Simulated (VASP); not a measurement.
# Cs2AgBiBr6: the band gap, functional by functional, part 2 of 4 (continued)

Aim: the gap of Cs2AgBiBr6 on one structure at many levels of theory. The starting structure is a cell with measured lattice constants from the literature and the atomic positions of a Crystallography Open Database entry. The atoms were first relaxed with LDA in that cell, in a run that isn't shown, and the relaxed structure is the one below. Meshes and data sets differ where the inputs say so.

VASP 6.6.1.

Results so far: LDA 1.065 eV; PBE 1.213 eV.

**5. Bands with TB-mBJ**

TB-mBJ is a local potential fitted to gaps: it costs far less than a hybrid but gives no energy. Its energies, forces and stress mean nothing.

INCAR, as its differences from that of step 4:

```diff
@@ -4,3 +4,3 @@
 EDIFF = 1E-06
-NELM = 100
+NELM = 150
 ISMEAR = 0
@@ -9,3 +9,3 @@
 ALGO = Normal
-METAGGA = R2SCAN
+METAGGA = MBJ
 LASPH = .TRUE.
```

POSCAR is that of step 4.

KPOINTS is that of step 4.

KPOINTS_OPT is that of step 4.

Started as:

```bash
$ mpirun -np 16 vasp_std
```

Log:

```text
[banner, memory and clock lines left out]
running   16 mpi-ranks, on    1 nodes
[...]
[... a notice as in an earlier step ...]

 LDA part: xc-table for (None), standard interpolation
 POSCAR, INCAR and KPOINTS ok, starting setup
[...]
entering main loop
       N       E                     dE             d eps       ncg     rms          rms(c)
DAV:   1     0.359599951301E+04    0.35960E+04   -0.29095E+04  1120   0.829E+02
DAV:   2     0.304760172560E+04   -0.54840E+03   -0.52380E+03  1314   0.219E+02
DAV:   3     0.299133268677E+04   -0.56269E+02   -0.55830E+02  1320   0.838E+01
DAV:   4     0.298999983807E+04   -0.13328E+01   -0.13301E+01  1280   0.159E+01
[...]
DAV:   8     0.298888733281E+04    0.60122E+00   -0.92756E-01  1175   0.456E+00    0.249E+01
DAV:   9     0.299224772316E+04    0.33604E+01   -0.63212E+00  1226   0.164E+01    0.201E+01
DAV:  10     0.299270354428E+04    0.45582E+00   -0.12643E+00  1240   0.369E+00    0.199E+01
[... 130 further cycles ...]
[...]
|     density mixing parameters otherwise.                                    |
|                                                                             |

   1 F= 0.31679581E+04 E0= 0.31679600E+04  d E =-.379066E-02
 Start KPOINTS_OPT (optional k-point list driver)
k-point batch [1-8\80]
       N       E                     dE             ncg
DAV:   1     0.148142300146E+05    0.92575E+04     2136
DAV:   2     0.496339846938E+04   -0.98508E+04     2138
DAV:   3     0.287010096435E+04   -0.20933E+04     2144
DAV:   4     0.237971456718E+04   -0.49039E+03     2144
[...]
DAV:  49     0.219518433887E+04   -0.16861E-05     1376
DAV:  50     0.219518433763E+04   -0.12461E-05     1376
DAV:  51     0.219518433679E+04   -0.83763E-06     1328
[...]
k-point batch [73-80\80]
       N       E                     dE             ncg
DAV:   1     0.147835770189E+05    0.43540E+04     2144
DAV:   2     0.489746679566E+04   -0.98861E+04     2144
DAV:   3     0.285900049363E+04   -0.20385E+04     2144
DAV:   4     0.238063445101E+04   -0.47837E+03     2144
[...]
DAV:  49     0.219280842304E+04   -0.15274E-05     1352
DAV:  50     0.219280842199E+04   -0.10569E-05     1328
DAV:  51     0.219280842130E+04   -0.68901E-06     1280
```

It took 7.5 min on 16 MPI ranks; peak memory 6 GiB.

Parts of OUTCAR (step 5):

```text
  Total      776.9935391    776.9935391    776.9935391     -0.0000000      0.0000000     -0.0000000
  in kB     3481.8443597   3481.8443597   3481.8443597     -0.0000000      0.0000000     -0.0000000
  external PRESSURE =    3481.8443597 kB  Pullay stress =       0.0000000 kB

 POSITION                                       TOTAL-FORCE (eV/Angst)
 -----------------------------------------------------------------------------------
      0.00000      0.00000      0.00000         0.000000      0.000000      0.000000
      8.44995      8.44995      8.44995         0.000000     -0.000000      0.000000
      2.81665      2.81665      2.81665        -0.000000     -0.000000     -0.000000
      5.63330      5.63330      5.63330         0.000000     -0.000000     -0.000000
      5.63330      5.63330      8.40654         0.000000      0.000000     79.379530
      5.63330      5.63330      2.86006         0.000000      0.000000    -79.379530
      2.86006      5.63330      5.63330       -79.379530      0.000000      0.000000
      5.63330      8.40654      5.63330         0.000000     79.379530      0.000000
      8.40654      5.63330      5.63330        79.379530      0.000000      0.000000
      5.63330      2.86006      5.63330         0.000000    -79.379530      0.000000
 -----------------------------------------------------------------------------------
    total drift:                                0.000000      0.000000     -0.000000

  FREE ENERGIE OF THE ION-ELECTRON SYSTEM (eV)
  ---------------------------------------------------
  free  energy   TOTEN  =      3167.9581367723 eV

  energy  without entropy=     3167.9619274303  energy(sigma->0) =     3167.96003210

[... 2 parts as in an earlier step ...]

[... 1 further part left out ...]
[key lines of the parts left out:]
E-fermi :  24.1381
```

The log as kept lacks single lines of electronic cycles.

The electronic loop didn't reach EDIFF within its 150 cycles (NELM).

**6. Bands with LDA+U (Ag d 5 eV)**

The U is chosen by hand, not computed for this crystal, and pushes the named shell towards whole occupations.

Contents of INCAR:

```
SYSTEM = Cs2AgBiBr6
PREC = Accurate
ENCUT = 350
EDIFF = 1E-06
NELM = 100
ISMEAR = 0
SIGMA = 0.03
LREAL = .FALSE.
ALGO = Normal
GGA = CA
NBANDS = 67
LDAU = .TRUE.
LDAUTYPE = 2
LDAUL = -1 -1 2 -1
LDAUU = 0 0 5 0
LDAUJ = 0 0 0 0
LDAUPRINT = 1
LASPH = .TRUE.
LMAXMIX = 4
LORBIT = 11
LWAVE = .FALSE.
LCHARG = .FALSE.
KPAR = 8
NCORE = 2
```

POSCAR is that of step 5.

KPOINTS is that of step 5.

KPOINTS_OPT is that of step 5.

The projector-augmented-wave data sets are Bi_d, Cs_sv, Ag and Br (LDA family, release 64).

Started as:

```bash
$ mpirun -np 16 vasp_std
```

Log:

```text
[... set-up lines as in an earlier step ...]
 entering main loop
       N       E                     dE             d eps       ncg     rms          rms(c)
DAV:   1     0.567423032212E+03    0.56742E+03   -0.29202E+04  1120   0.828E+02
DAV:   2     0.225860598519E+02   -0.54484E+03   -0.52097E+03  1330   0.220E+02
DAV:   3    -0.326394754430E+02   -0.55226E+02   -0.54841E+02  1304   0.828E+01
DAV:   4    -0.340523471732E+02   -0.14129E+01   -0.14103E+01  1312   0.163E+01
[...]
DAV:  11    -0.328417915615E+02   -0.48072E-04   -0.22970E-04  1336   0.586E-02    0.259E-02
DAV:  12    -0.328417751528E+02    0.16409E-04   -0.58094E-05  1341   0.360E-02    0.103E-02
DAV:  13    -0.328417755857E+02   -0.43288E-06   -0.70938E-06  1288   0.991E-03
   1 F= -.32841776E+02 E0= -.32841776E+02  d E =-.248628E-25
 Start KPOINTS_OPT (optional k-point list driver)
k-point batch [1-8\80]
       N       E                     dE             ncg
DAV:   1    -0.277196507176E+03   -0.58339E+04     1128
DAV:   2    -0.450854806861E+04   -0.42314E+04     1290
DAV:   3    -0.495434372156E+04   -0.44580E+03     1280
DAV:   4    -0.496586015359E+04   -0.11516E+02     1285
DAV:   5    -0.496616666075E+04   -0.30651E+00     1536
DAV:   6    -0.496617272321E+04   -0.60625E-02     1304
DAV:   7    -0.496617315483E+04   -0.43162E-03     1632
DAV:   8    -0.496617315825E+04   -0.34246E-05     1136
DAV:   9    -0.496617315843E+04   -0.17427E-06      856
[...]
k-point batch [73-80\80]
       N       E                     dE             ncg
DAV:   1    -0.232967922313E+03   -0.10663E+05     1112
DAV:   2    -0.452478662974E+04   -0.42918E+04     1293
DAV:   3    -0.496929309851E+04   -0.44451E+03     1344
DAV:   4    -0.498088648242E+04   -0.11593E+02     1336
DAV:   5    -0.498120082223E+04   -0.31434E+00     1533
DAV:   6    -0.498120654461E+04   -0.57224E-02     1400
DAV:   7    -0.498120690360E+04   -0.35899E-03     1648
DAV:   8    -0.498120690949E+04   -0.58817E-05     1184
DAV:   9    -0.498120690976E+04   -0.27469E-06      960
```

It took 50 s on 16 MPI ranks; peak memory 4.7 GiB.

Parts of OUTCAR (step 6):

```text
  Total       -4.7840543     -4.7840543     -4.7840543      0.0000000      0.0000000      0.0000000
  in kB      -21.4381867    -21.4381867    -21.4381867      0.0000000      0.0000000      0.0000000
  external PRESSURE =     -21.4381867 kB  Pullay stress =       0.0000000 kB

 POSITION                                       TOTAL-FORCE (eV/Angst)
 -----------------------------------------------------------------------------------
      0.00000      0.00000      0.00000        -0.000000      0.000000     -0.000000
      8.44995      8.44995      8.44995         0.000000      0.000000      0.000000
      2.81665      2.81665      2.81665        -0.000000      0.000000     -0.000000
      5.63330      5.63330      5.63330        -0.000000      0.000000      0.000000
      5.63330      5.63330      8.40654         0.000000      0.000000      0.031341
      5.63330      5.63330      2.86006         0.000000      0.000000     -0.031341
      2.86006      5.63330      5.63330        -0.031341      0.000000      0.000000
      5.63330      8.40654      5.63330         0.000000      0.031341      0.000000
      8.40654      5.63330      5.63330         0.031341      0.000000      0.000000
      5.63330      2.86006      5.63330         0.000000     -0.031341      0.000000
 -----------------------------------------------------------------------------------
    total drift:                                0.000000      0.000000     -0.000000

  FREE ENERGIE OF THE ION-ELECTRON SYSTEM (eV)
  ---------------------------------------------------
  free  energy   TOTEN  =       -32.8417755857 eV

  energy  without entropy=      -32.8417755857  energy(sigma->0) =      -32.84177559

[... 2 parts as in an earlier step ...]

[... 1 further part left out ...]
[key lines of the parts left out:]
E-fermi :   1.0579
```

LDA+U (Ag d 5 eV) gives a least gap of 1.454 eV, and a least direct gap of 2.410 eV. The least gap is +0.389 eV from that of LDA.

**7. Bands with r2SCAN+U (Ag d 2.5 eV)**

INCAR, as its differences from that of step 6:

```diff
@@ -9,3 +9,4 @@
 ALGO = Normal
-GGA = CA
+METAGGA = R2SCAN
+LASPH = .TRUE.
 NBANDS = 67
@@ -14,6 +15,5 @@
 LDAUL = -1 -1 2 -1
-LDAUU = 0 0 5 0
+LDAUU = 0 0 2.5 0
 LDAUJ = 0 0 0 0
 LDAUPRINT = 1
-LASPH = .TRUE.
 LMAXMIX = 4
```

POSCAR is that of step 6.

KPOINTS is that of step 6.

KPOINTS_OPT is that of step 6.

Potentials, in the order of the species: Bi_d, Cs_sv, Ag and Br (PBE family, release 64).

Started as:

```bash
$ mpirun -np 16 vasp_std
```

Log:

```text
[... set-up lines as in an earlier step ...]
 entering main loop
       N       E                     dE             d eps       ncg     rms          rms(c)
DAV:   1     0.376810081487E+03    0.37681E+03   -0.29691E+04  1120   0.846E+02
DAV:   2    -0.183074096724E+03   -0.55988E+03   -0.53441E+03  1314   0.225E+02
DAV:   3    -0.240691339808E+03   -0.57617E+02   -0.57193E+02  1304   0.857E+01
DAV:   4    -0.242133579589E+03   -0.14422E+01   -0.14391E+01  1288   0.167E+01
[...]
DAV:  12    -0.221809848401E+03   -0.58475E-04   -0.56690E-05  1333   0.282E-02    0.116E-02
DAV:  13    -0.221809860572E+03   -0.12171E-04   -0.11984E-05  1272   0.169E-02    0.547E-03
DAV:  14    -0.221809860596E+03   -0.23744E-07   -0.20224E-06  1136   0.668E-03
   1 F= -.22180986E+03 E0= -.22180986E+03  d E =-.601939E-24
 Start KPOINTS_OPT (optional k-point list driver)
k-point batch [1-8\80]
       N       E                     dE             ncg
DAV:   1    -0.250744541463E+03   -0.58075E+04     1128
DAV:   2    -0.471272188673E+04   -0.44620E+04     1298
DAV:   3    -0.517418500492E+04   -0.46146E+03     1280
DAV:   4    -0.518533358214E+04   -0.11149E+02     1272
DAV:   5    -0.518564721873E+04   -0.31364E+00     1608
DAV:   6    -0.518565117575E+04   -0.39570E-02     1280
DAV:   7    -0.518565142050E+04   -0.24474E-03     1664
DAV:   8    -0.518565142316E+04   -0.26624E-05     1040
DAV:   9    -0.518565142322E+04   -0.58970E-07      856
[...]
k-point batch [73-80\80]
       N       E                     dE             ncg
DAV:   1    -0.205855684360E+03   -0.10635E+05     1104
DAV:   2    -0.472914563479E+04   -0.45233E+04     1293
DAV:   3    -0.518711240813E+04   -0.45797E+03     1328
DAV:   4    -0.519832843313E+04   -0.11216E+02     1344
DAV:   5    -0.519863346368E+04   -0.30503E+00     1576
DAV:   6    -0.519863860832E+04   -0.51446E-02     1416
DAV:   7    -0.519863890024E+04   -0.29192E-03     1664
DAV:   8    -0.519863890163E+04   -0.13902E-05     1192
DAV:   9    -0.519863890169E+04   -0.59744E-07      976
```

Run time: 2.4 min. Hardware: 16 MPI ranks; peak memory 5.7 GiB.

OUTCAR, selected parts (step 7):

```text
  Total        0.5671156      0.5671156      0.5671156      0.0000000     -0.0000000     -0.0000000
  in kB        2.5413445      2.5413445      2.5413445      0.0000000     -0.0000000     -0.0000000
  external PRESSURE =       2.5413445 kB  Pullay stress =       0.0000000 kB

 POSITION                                       TOTAL-FORCE (eV/Angst)
 -----------------------------------------------------------------------------------
      0.00000      0.00000      0.00000         0.000000      0.000000      0.000000
      8.44995      8.44995      8.44995        -0.000000      0.000000      0.000000
      2.81665      2.81665      2.81665         0.000000      0.000000      0.000000
      5.63330      5.63330      5.63330         0.000000      0.000000      0.000000
      5.63330      5.63330      8.40654         0.000000      0.000000      0.171369
      5.63330      5.63330      2.86006         0.000000      0.000000     -0.171369
      2.86006      5.63330      5.63330        -0.171369      0.000000      0.000000
      5.63330      8.40654      5.63330         0.000000      0.171369      0.000000
      8.40654      5.63330      5.63330         0.171369      0.000000      0.000000
      5.63330      2.86006      5.63330         0.000000     -0.171369      0.000000
 -----------------------------------------------------------------------------------
    total drift:                                0.000000      0.000000     -0.000000

  FREE ENERGIE OF THE ION-ELECTRON SYSTEM (eV)
  ---------------------------------------------------
  free  energy   TOTEN  =      -221.8098605958 eV

  energy  without entropy=     -221.8098605958  energy(sigma->0) =     -221.80986060

[... 2 parts as in an earlier step ...]

[... 1 further part left out ...]
[key lines of the parts left out:]
E-fermi :   1.0939
```

r2SCAN+U (Ag d 2.5 eV) gives a least gap of 1.810 eV, and a least direct gap of 2.838 eV. The least gap is +0.745 eV from that of LDA.

**Mending the failed run**

The band run in step 5 didn't reach self-consistency in the 150 steps that NELM allowed. Late in its longest cycle it stood at:

```text
DAV: 148     0.127808905070E+04    0.24927E+04   -0.21768E+04  2032   0.106E+03    0.171E+03
DAV: 149     0.335170641151E+04    0.20736E+04   -0.13571E+04  1560   0.660E+02    0.192E+03
DAV: 150     0.316795813677E+04   -0.18375E+03   -0.48260E+03  1973   0.123E+03
```

VASP says so:

```text
|     The electronic self-consistency was not achieved in the given           |
|     number of steps (NELM). The forces and other quantities evaluated       |
|     might not be reliable so examine the results carefully. If you find     |
|     spurious results, we suggest increasing NELM, if you were close to      |
|     convergence or switching to a different ALGO or adjusting the           |
|     density mixing parameters otherwise.                                    |
```

The first run and the new tries:

| run | outcome | wall time |
| --- | --- | --- |
| first run | not converged after 150 cycles | 7.5 min |
| the same settings | stopped with an error | 5.5 min |
| gentler mixing of the density and more electronic steps | stopped with an error | 8.4 min |
| the data sets Bi_d_GW + Cs_sv_GW + Ag_sv_GW + Br_GW at 520 eV and more electronic steps | not converged after 300 cycles | 29 min |
| the data sets Bi_sv_GW + Cs_sv_GW + Ag_sv_GW + Br_sv_GW at 520 eV and more electronic steps | stopped with an error | 12 min |
| the data sets Bi_sv_GW + Cs_sv_GW + Ag_sv_GW + Br_sv_GW at 520 eV, gentler mixing of the density and more electronic steps | converged after 95 cycles | 32 min |

The first run was on 16 MPI ranks of AMD EPYC 9R45 (Zen 5), shared host. The new runs used another build of VASP 6.6.1, on 16 MPI ranks of AMD EPYC (Zen 3) in a virtual machine, shared host. The input that converged differs from the first in these lines:

```diff
-ENCUT = 350
+ENCUT = 520
-NELM = 150
+NELM = 300
-NBANDS = 67
+AMIX = 0.1
+BMIX = 1
+AMIN = 0.01
```

Started by `mpirun -np 16 vasp_std`, its self-consistent cycle, ahead of the band path, ends with:

```text
DAV:  93     0.299967591438E+04   -0.10401E-05   -0.15087E-07  1224   0.238E-02    0.507E-02
DAV:  94     0.299967591910E+04    0.47269E-05   -0.14058E-07  1224   0.272E-02    0.537E-02
DAV:  95     0.299967591837E+04   -0.73083E-06   -0.13535E-07  1224   0.220E-02
   1 F= 0.29996759E+04 E0= 0.29996759E+04  d E =0.000000E+00
```

Among its results: gap 2.119 eV. The run that converged has the data sets Bi_sv_GW, Cs_sv_GW, Ag_sv_GW and Br_sv_GW in place of Bi_d, Cs_sv, Ag and Br. Gentler mixing on the first data sets didn't help. The new run's energies have another zero than those of runs on the first data sets. It met EDIFF with the density's residual, rms(c), still at 0.0054, so the density is only roughly settled.

(Part 2 of 4 ends here.)

[Lines on the potential files, build, host, timing and source positions are cut from VASP's logs without a mark.]

[Logs are printed without paths, hosts, clocks, repeated set-up lines and the standing remarks that a program may print on its own settings, such as how far it seeks lower states.]

[Hosts, paths, dates, database ids (printed as entryN), source tags and the programs' standing remarks are cut or masked in the printed files.]
